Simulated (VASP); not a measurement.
# Nb3B5 (P-62m) in VASP: a series of runs

Runs on Nb3B5. Level: PBE. Tasks: single point, relaxation of cell and atoms.

All numbers are computed with VASP 6.6.1; they aren't measurements. Logs are shortened: lines on timing, memory, paths and dates and some standing lists are left out, and cuts for length are marked.

## Step 1: The structure

The structure is hexagonal, space group P-62m (No. 189). The conventional cell has a = 5.406 Å, b = 5.406 Å, c = 3.213 Å, α = 90.00°, β = 90.00°, γ = 120.00°. Around Nb (site symmetry m2m) lie 10 B at 2.40 to 2.43 Å. B (site symmetry -6) is surrounded by 3 B at 1.77 Å. B (site symmetry m2m) has 2 B at 1.77 Å as nearest neighbours.

The cell was built by a generator and needn't be a form met in nature.

## Step 2: Single point, PBE

Input file INCAR:

```
SYSTEM = Nb3B5
ALGO = Fast
EDIFF = 1E-5
ENCUT = 520
GGA = PE
ISIF = 2
ISMEAR = 0
KPAR = 4
LASPH = .TRUE.
LCHARG = .FALSE.
LREAL = Auto
LWAVE = .FALSE.
NBANDS = 37
NELM = 80
PREC = Normal
SIGMA = 0.15
```

Input file KPOINTS:

```
k-points
0
G
  5 5 7
  0 0 0
```

Input file POSCAR:

```
Nb3B5
1.0
    5.4058260000      0.0000000000      0.0000000000
   -2.7029130000      4.6815830000      0.0000000000
    0.0000000000      0.0000000000      3.2134200000
Nb B
3 5
Direct
    0.0000000000      0.6753220000      0.0000000000
    0.3246780000      0.3246780000      0.0000000000
    0.6753220000      0.0000000000      0.0000000000
    0.6666670000      0.3333330000      0.5000000000
    0.3333330000      0.6666670000      0.5000000000
    0.0000000000      0.3447180000      0.5000000000
    0.3447180000      0.0000000000      0.5000000000
    0.6552820000      0.6552820000      0.5000000000
```

Potentials or basis: VASP PAW PBE potentials, release 64 (Nb_sv, B).

Run with:

```
> cat potpaw_PBE.64/Nb_sv/POTCAR potpaw_PBE.64/B/POTCAR > POTCAR
> mpirun -np 4 vasp_std > vasp.out
```

OUTCAR:

```text
SYSTEM = Nb3B5
   EDIFF = 1E-5
   ENCUT = 520
   GGA = PE
   ISIF = 2
   ISMEAR = 0
   LASPH = .TRUE.
   LREAL = Auto
   NELM = 80
   PREC = Normal

 ion  position               nearest neighbor table
   1  0.000  0.675  0.000-   6 2.40   6 2.40   8 2.42   8 2.42   7 2.42   7 2.42   5 2.43   5 2.43
                             4 2.43   4 2.43   3 3.04   2 3.04
   2  0.325  0.325  0.000-   8 2.40   8 2.40   6 2.42   6 2.42   7 2.42   7 2.42   4 2.43   4 2.43
                             5 2.43   5 2.43   3 3.04   1 3.04
   3  0.675  0.000  0.000-   7 2.40   7 2.40   8 2.42   6 2.42   6 2.42   8 2.42   4 2.43   4 2.43
                             5 2.43   5 2.43   2 3.04   1 3.04
   4  0.667  0.333  0.500-   6 1.77   7 1.77   8 1.77   3 2.43   3 2.43   1 2.43   1 2.43   2 2.43
                             2 2.43
   5  0.333  0.667  0.500-   7 1.77   6 1.77   8 1.77   1 2.43   1 2.43   3 2.43   3 2.43   2 2.43
                             2 2.43
   6  0.000  0.345  0.500-   4 1.77   5 1.77   1 2.40   1 2.40   2 2.42   2 2.42   3 2.42   3 2.42

   7  0.345  0.000  0.500-   5 1.77   4 1.77   3 2.40   3 2.40   1 2.42   1 2.42   2 2.42   2 2.42

   8  0.655  0.655  0.500-   5 1.77   4 1.77   2 2.40   2 2.40   1 2.42   1 2.42   3 2.42   3 2.42

  LATTYP: Found a hexagonal cell.
 ALAT       =     5.4058260000
 C/A-ratio  =     0.5944364469

  Lattice vectors:

 A1 = (   5.4058260000,   0.0000000000,   0.0000000000)
 A2 = (  -2.7029130000,   4.6815830000,   0.0000000000)
 A3 = (   0.0000000000,   0.0000000000,   3.2134200000)

Analysis of symmetry for initial positions (statically):
=====================================================================
 Subroutine PRICEL returns:
 Original cell was already a primitive cell.

 Routine SETGRP: Setting up the symmetry group for a
 hexagonal supercell.

 Subroutine GETGRP returns: Found 12 space group operations
 (whereof 12 operations were pure point group operations)
 out of a pool of 24 trial point group operations.

The static configuration has the point symmetry D_3h.

Analysis of symmetry for dynamics (positions and initial velocities):
=====================================================================
 Subroutine PRICEL returns:
 Original cell was already a primitive cell.

 Routine SETGRP: Setting up the symmetry group for a
 hexagonal supercell.

 Subroutine GETGRP returns: Found 12 space group operations
 (whereof 12 operations were pure point group operations)
 out of a pool of 24 trial point group operations.

The dynamic configuration has the point symmetry D_3h.

 Subroutine INISYM returns: Found 12 space group operations
[... 113 lines left out ...]
   TEBEG  =    0.0;   TEEND  =   0.0 temperature during run
   PSTRESS=    0.0 pullay stress
   NELECT =      54.0000    total number of electrons
   NUPDOWN=      -1.0000    fix difference up-down
   EMIN   =  10.00;   EMAX   =-10.00  energy-range for DOS
   EFERMI =   0.00;   METHOD = LEGACY
   ISMEAR =     0;   SIGMA  =   0.15  broadening in eV -4-tet -1-fermi 0-gaus
   EFERMI_NEDOS =   21; number of points for ismear=-14 and -15
   IALGO  =     68    algorithm
   IMIX   =      4    mixing-type and parameters
     AMIX     =   0.40;   BMIX     =  1.00
     AMIX_MAG =   1.60;   BMIX_MAG =  1.00
  volume/ion in A,a.u.               =      10.17        68.60
  Fermi-wavevector in a.u.,A,eV,Ry     =   1.428232  2.698966 27.753785  2.039846
  Thomas-Fermi vector in A             =   2.548316
   LORBIT       =      0    0 simple, 1 ext, 2 COOP (PROOUT), +10 PAW based schemes
   GGA     = PE    functional components
   LHFCALC =     F    Hartree Fock is set to
   AEXX    =    0.0000 exact exchange contribution
   IVDW    =     0    specifies the selected vdW correction
   LEPSILON=     F    determine dielectric tensor
   LRPA    =     F    only Hartree local field effects (RPA)
 non-spin polarized calculation
 RMM-DIIS sequential band-by-band and
 Gauss-broadening in eV      SIGMA  =   0.15
  energy-cutoff  :      520.00
  volume of cell :       81.32
 maximum number of plane-waves:      2209
   NGX = 21   NGY = 21   NGZ = 11

 number of electron      54.0000005 magnetization

 Free energy of the ion-electron system (eV)
  ---------------------------------------------------
  ext. energy  EPLUGINS =         0.00000000
  ---------------------------------------------------
  free energy    TOTEN  =       -69.89193385 eV

  energy without entropy =      -69.87094088  energy(sigma->0) =      -69.88143736

 E-fermi :  10.8833     XC(G=0): -12.7947

 val. band max:       10.8286436694   @ k =   0.4000  -0.0000   0.1429
 cond. band min:      11.0560493788   @ k =   0.2000   0.2000   0.0000
 fundamental gap:      0.2274057095
 Fermi energy:        10.8833269604

 k-point     1 :       0.0000    0.0000    0.0000
  band No.  band energies     occupation
      1     -44.0661      2.00000
      2     -43.9741      2.00000
      3     -43.9741      2.00000
      4     -20.3508      2.00000
      5     -20.3247      2.00000
      6     -20.3246      2.00000
[... 789 lines left out ...]
     36      15.6856      0.00000
     37      16.3485      0.00000

------------------------ aborting loop because EDIFF is reached ----------------------------------------

  FORCE on cell =-STRESS in cart. coord.  units (eV):
  Direction    XX          YY          ZZ          XY          YZ          ZX
  --------------------------------------------------------------------------------------
  -------------------------------------------------------------------------------------
  Total        0.0472770      0.0472770     -0.1737885     -0.0000000      0.0000000      0.0000000
  in kB        0.9314044      0.9314045     -3.4238080     -0.0000000      0.0000000      0.0000000
  external PRESSURE =      -0.5203330 kB  Pullay stress =       0.0000000 kB

 VOLUME and BASIS-vectors are now :
 -----------------------------------------------------------------------------
  energy-cutoff  :      520.00
  volume of cell :       81.32
      direct lattice vectors                 reciprocal lattice vectors
     5.405826000  0.000000000  0.000000000     0.184985606  0.106801481  0.000000000
    -2.702913000  4.681583000  0.000000000     0.000000000  0.213602963  0.000000000
     0.000000000  0.000000000  3.213420000     0.000000000  0.000000000  0.311194926

 POSITION                                       TOTAL-FORCE (eV/Angst)
 -----------------------------------------------------------------------------------
     -1.82534      3.16158      0.00000        -0.038804      0.067210     -0.000000
      0.87758      1.52001      0.00000        -0.038804     -0.067210     -0.000000
      3.65067      0.00000      0.00000         0.077607      0.000000      0.000000
      2.70292      1.56053      1.60671         0.000000      0.000000      0.000000
     -0.00000      3.12106      1.60671         0.000000     -0.000000      0.000000
     -0.93174      1.61383      1.60671         0.011213     -0.019421      0.000000
      1.86349      0.00000      1.60671        -0.022425      0.000000      0.000000
      1.77117      3.06776      1.60671         0.011213      0.019421     -0.000000
 -----------------------------------------------------------------------------------
    total drift:                               -0.000000     -0.000000     -0.000000

  FREE ENERGIE OF THE ION-ELECTRON SYSTEM (eV)
  ---------------------------------------------------
  free  energy   TOTEN  =       -69.8919338493 eV

  energy  without entropy=      -69.8709408758  energy(sigma->0) =      -69.88143736
```

OSZICAR:

```text
N       E                     dE             d eps       ncg     rms          rms(c)
DAV:   1     0.557276604985E+03    0.55728E+03   -0.28877E+04  1480   0.150E+03
DAV:   2    -0.310071850995E+02   -0.58828E+03   -0.57210E+03  1753   0.573E+02
DAV:   3    -0.772298981112E+02   -0.46223E+02   -0.45641E+02  2696   0.123E+02
[... 17 lines left out ...]
RMM:  21    -0.698918892084E+02   -0.33707E-04   -0.39284E-04  2158   0.793E-02    0.564E-02
RMM:  22    -0.698919066432E+02   -0.17435E-04   -0.23171E-04  2063   0.663E-02    0.402E-02
RMM:  23    -0.698919177414E+02   -0.11098E-04   -0.14558E-04  2014   0.628E-02    0.185E-02
RMM:  24    -0.698919280266E+02   -0.10285E-04   -0.10531E-04  1814   0.541E-02    0.669E-03
RMM:  25    -0.698919338493E+02   -0.58227E-05   -0.62392E-05  1734   0.449E-02
   1 F= -.69891934E+02 E0= -.69881437E+02  d E =-.209930E-01
```

stdout:

```text
POSCAR found type information on POSCAR NbB
 POSCAR found :  2 types and       8 ions
 scaLAPACK will be used
 -----------------------------------------------------------------------------
|                                                                             |
|                                                                             |
|     You have a (more or less) 'small supercell' and for smaller cells       |
|     it is recommended to use the reciprocal-space projection scheme!        |
|     The real-space optimization is not efficient for small cells and it     |
|     is also less accurate ...                                               |
|     Therefore, set LREAL=.FALSE. in the INCAR file.                         |
|                                                                             |
 -----------------------------------------------------------------------------

 LDA part: xc-table for (Slater+PW92), standard interpolation
 POSCAR, INCAR and KPOINTS ok, starting setup
 FFT: planning ... GRIDC
 FFT: planning ... GRID_SOFT
 FFT: planning ... GRID
 WAVECAR not read
 entering main loop
```

It took 36 s on 4 MPI ranks of AMD EPYC 7R43 (Zen 3), shared host; peak memory 0.13 GiB.

Results:

```yaml
Free_energy: -69.8919 eV
Pressure: -0.1 GPa
Largest_force: 0.078 eV/Å
Band_gap_on_the_k_mesh: none (metal or under the smearing width)
```

Forces on the atoms (eV/Å):
```
Nb  -0.039  0.067  0.000
Nb  -0.039 -0.067  0.000
Nb   0.078  0.000  0.000
B    0.000  0.000  0.000
B    0.000  0.000  0.000
B    0.011 -0.019  0.000
B   -0.022  0.000  0.000
B    0.011  0.019  0.000
```

Stress tensor (GPa, compression positive):
```
 0.09  0.00  0.00
 0.00  0.09  0.00
 0.00  0.00 -0.34
```

Levels at points of the mesh, in eV from the Fermi level:
```tsv
k point	band 25	band 26	band 27	band 28	band 29	band 30
(0.00, 0.00, 0.00)	-2.28	-2.28	1.22	1.25	1.25	1.28
```

(Part 1 of 2 ends here.)

The «fundamental gap» in VASP's log is the distance between the sampled levels on either side of the Fermi energy, which even a metal has on a finite mesh.

Refining the calculation:

There is a warning in the output of the VASP run above:

```
You have a (more or less) 'small supercell' and for smaller cells
it is recommended to use the reciprocal-space projection scheme!
The real-space optimization is not efficient for small cells and it
is also less accurate ...
Therefore, set LREAL=.FALSE. in the INCAR file.
```

LREAL = Auto evaluates the projectors on a real-space grid. That approximation is meant to save time in large cells, and LREAL = .FALSE. avoids its error.

The run was repeated with this line in the INCAR, and nothing else changed:

```
LREAL = .FALSE.
```

The warning no longer appears.

|  | first run | second run |
| --- | --- | --- |
| energy per atom, σ → 0 (eV) | -8.7352 | -8.7350 |
| largest force on an atom, counting any that are held fixed (eV/Å) | 0.078 | 0.072 |

Here the changes are small in absolute terms, which could only be known by checking.

Both runs used VASP 6.6.1, the later one in a build with local bug fixes. The second took 43 s on one core of an Intel Xeon 6975P-C, on a shared host.
